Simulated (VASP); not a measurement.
Crystal: GaSb4.

```xyz
5
Lattice="4.5054 0.0000 0.0000 0.0000 4.5054 0.0000 0.0000 0.0000 7.8311" Properties=species:S:1:pos:R:3 pbc="T T T"
Ga    2.2527    2.2527    0.0000
Sb    0.0000    2.2527    5.6918
Sb    2.2527    0.0000    5.6918
Sb    0.0000    2.2527    2.1393
Sb    2.2527    0.0000    2.1393
```

The cell was generated, and may not be a known phase.

| Property | Result |
| --- | --- |
| Program | VASP 6.6.1 |
| Task | relaxation of cell and atoms |
| Functional | PBE |
| Potentials or basis | VASP PAW PBE potentials, release 64 (Ga_d, Sb) |
| Cutoff | 600 eV |
| k mesh | 4 × 4 × 2 |
| Occupations | gaussian, width 0.1 eV |
| Spin | no spin polarisation |

At the start: pressure -3.3 GPa; volume 31.79 Å³/atom.

**Question.** How do energy, volume and symmetry change on relaxing?

**Answer.** Over 15 steps the energy falls by 104.8 meV/atom and the volume is 29.55 Å³/atom (-7.1 %); space group P4/mmm (No. 123, to 0.1 Å) before and after.

The path:
```tsv
step	energy change (eV)	largest force (eV/Å)	pressure (GPa)	volume (Å³)
1	0.0000	0.2238	-3.33	158.96
2	-0.1824	0.3204	0.59	144.23
3	-0.1824	0.3175	0.51	144.47
4	-0.2805	0.5551	0.55	143.58
5	-0.3837	0.5242	1.03	142.17
6	-0.3985	0.4875	1.43	141.54
7	-0.4458	0.2897	0.55	144.54
8	-0.4521	0.1899	0.22	146.03
9	-0.4832	0.1741	-0.20	147.35
10	-0.5066	0.1381	-0.93	150.02
11	-0.5083	0.1365	-1.06	150.69
12	-0.5220	0.0257	0.30	147.02
13	-0.5233	0.0490	0.00	147.80
14	-0.5233	0.0508	-0.04	147.86
15	-0.5239	0.0130	0.06	147.73
```

Final structure:
```
Ga Sb
1.0
     4.48353    0.00000    0.00000
     0.00000    4.48353    0.00000
     0.00000    0.00000    7.34924
Ga Sb
1 4
Direct
  0.50000 0.50000 0.00000
  0.00000 0.50000 0.70452
  0.50000 0.00000 0.70452
  0.00000 0.50000 0.29548
  0.50000 0.00000 0.29548
```

Caveat: the k points lie up to 0.43 Å⁻¹ apart in the final cell, too coarse for converged energies and pressures of a metal; the highest band isn't always empty, so the run may have too few bands; an odd number of electrons without spin polarisation forces a metal; a magnetic or distorted state may lie lower.

Time and hardware: the PBE cell relaxation behind this (5 atoms in its input) needed 3.2 min on one MPI rank of Intel Xeon 6975P-C (Granite Rapids). Command: `mpirun -np 1 vasp_std > vasp.out`. The host was shared, so the time is rough.

Refining the calculation:

The output of the VASP run above holds a warning:

```
Your highest band is occupied at some k-points! Unless you are
performing a calculation for an insulator or semiconductor, without
unoccupied bands, you have included TOO FEW BANDS!! Please increase
the parameter NBANDS in file INCAR to ensure that the highest band
is unoccupied at all k-points. It is always recommended to include
a few unoccupied bands to accelerate the convergence of
molecular-dynamics runs (even for insulators or semiconductors),
since the presence of unoccupied bands improves wavefunction
prediction and helps to suppress 'band-crossings'.
```

With 20 bands the highest one wasn't always empty. A run without an empty band can't tell whether further states should be occupied, and if they should, its results are off.

So the calculation was run again with this line in the INCAR, all else as before:

```
NBANDS = 28
```

The warning no longer appears.

|  | first run | second run |
| --- | --- | --- |
| relaxed volume per atom (Å³) | 29.55 | 29.44 |
| relaxed length of the first cell vector (Å) | 4.484 | 4.479 |
| relaxed length of the third cell vector (Å) | 7.349 | 7.339 |

Here the values hardly move, which could only be known by checking.

Both runs used VASP 6.6.1, the later one in a build with local bug fixes. The second took 246 s on one core of an Intel Xeon 6975P-C, on a shared host.
